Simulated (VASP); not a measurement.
A run of VASP 6.6.1 is set up as follows.

Contents of INCAR:

```
SYSTEM = CaSi2Se4
PREC = Accurate
ENCUT = 600
EDIFF = 1E-7
ISMEAR = 0
SIGMA = 0.1
LREAL = .False.
LASPH = .True.
NELM = 100
ALGO = Fast
ISIF = 3
LWAVE = .False.
LCHARG = .False.
GGA = PE
IVDW = 12
IBRION = 2
NSW = 90
EDIFFG = -0.04
```

File KPOINTS:

```
Automatic mesh
0
Gamma
  6 6 1
  0 0 0
```

The input POSCAR:

```
CaSi2Se4
1.0
    2.5596408000      0.0000000000      0.0000000000
    0.0000000000      2.5596408000      0.0000000000
    0.0000000000      0.0000000000     16.0244726300
Ca Si Se
1 2 4
Direct
    0.5000000000      0.5000000000      0.0000000000
    0.0000000000      0.0000000000      0.7362930000
    0.0000000000      0.0000000000      0.2637070000
    0.0000000000      0.0000000000      0.8742988400
    0.0000000000      0.0000000000      0.5982871700
    0.0000000000      0.0000000000      0.4017128300
    0.0000000000      0.0000000000      0.1257011600
```

Potentials or basis: VASP PAW PBE potentials, release 64 (Ca_sv, Si, Se).

The run is started by

```sh
$ cat potpaw_PBE.64/Ca_sv/POTCAR potpaw_PBE.64/Si/POTCAR potpaw_PBE.64/Se/POTCAR > POTCAR
$ mpirun -np 1 vasp_std > vasp.out
```

Question: What does it give for the space group after relaxing (to 0.05 Å)?

Answer: P4/mmm (No. 123).

Question: What does it give for the dispersion energy per atom?

Answer: -0.405 eV.

Question: What does it give for the relaxed volume?

Answer: 22.16 Å³/atom.

Forces on the atoms (eV/Å):
```
Ca   0.000  0.000  0.000
Si   0.000  0.000 -0.010
Si   0.000  0.000  0.010
Se   0.000  0.000  0.012
Se   0.000  0.000 -0.024
Se   0.000  0.000  0.024
Se   0.000  0.000 -0.012
```

Caveat: the k mesh is coarse (spacing up to 0.41 Å⁻¹), so the values aren't converged; the volume moved by over 15 % at a fixed basis, so the end points are rough.

The PBE+D3(BJ) cell relaxation behind this (7 atoms in its input) needed 12 min (wall time) on one MPI rank of Intel Xeon Platinum 8488C (Sapphire Rapids). The host was shared with other jobs, which can slow a run.

Refining the calculation:

The output of the VASP run above holds a warning:

```
Your highest band is occupied at some k-points! Unless you are
performing a calculation for an insulator or semiconductor, without
unoccupied bands, you have included TOO FEW BANDS!! Please increase
the parameter NBANDS in file INCAR to ensure that the highest band
is unoccupied at all k-points. It is always recommended to include
a few unoccupied bands to accelerate the convergence of
molecular-dynamics runs (even for insulators or semiconductors),
since the presence of unoccupied bands improves wavefunction
prediction and helps to suppress 'band-crossings'.
```

With 25 bands the highest one wasn't always empty. A run without an empty band can't tell whether further states should be occupied, and if they should, its results are off.

So the calculation was run again with this line in the INCAR, and nothing else changed:

```
NBANDS = 35
```

The warning no longer appears.

|  | first run | second run |
| --- | --- | --- |
| relaxed volume per atom (Å³) | 22.16 | 22.15 |

Here the values hardly move, which could only be known by checking.

Both runs used VASP 6.6.1, the later one in a build with local bug fixes. The second took 13 min on one core of an Intel Xeon Platinum 8375C, on a shared host.
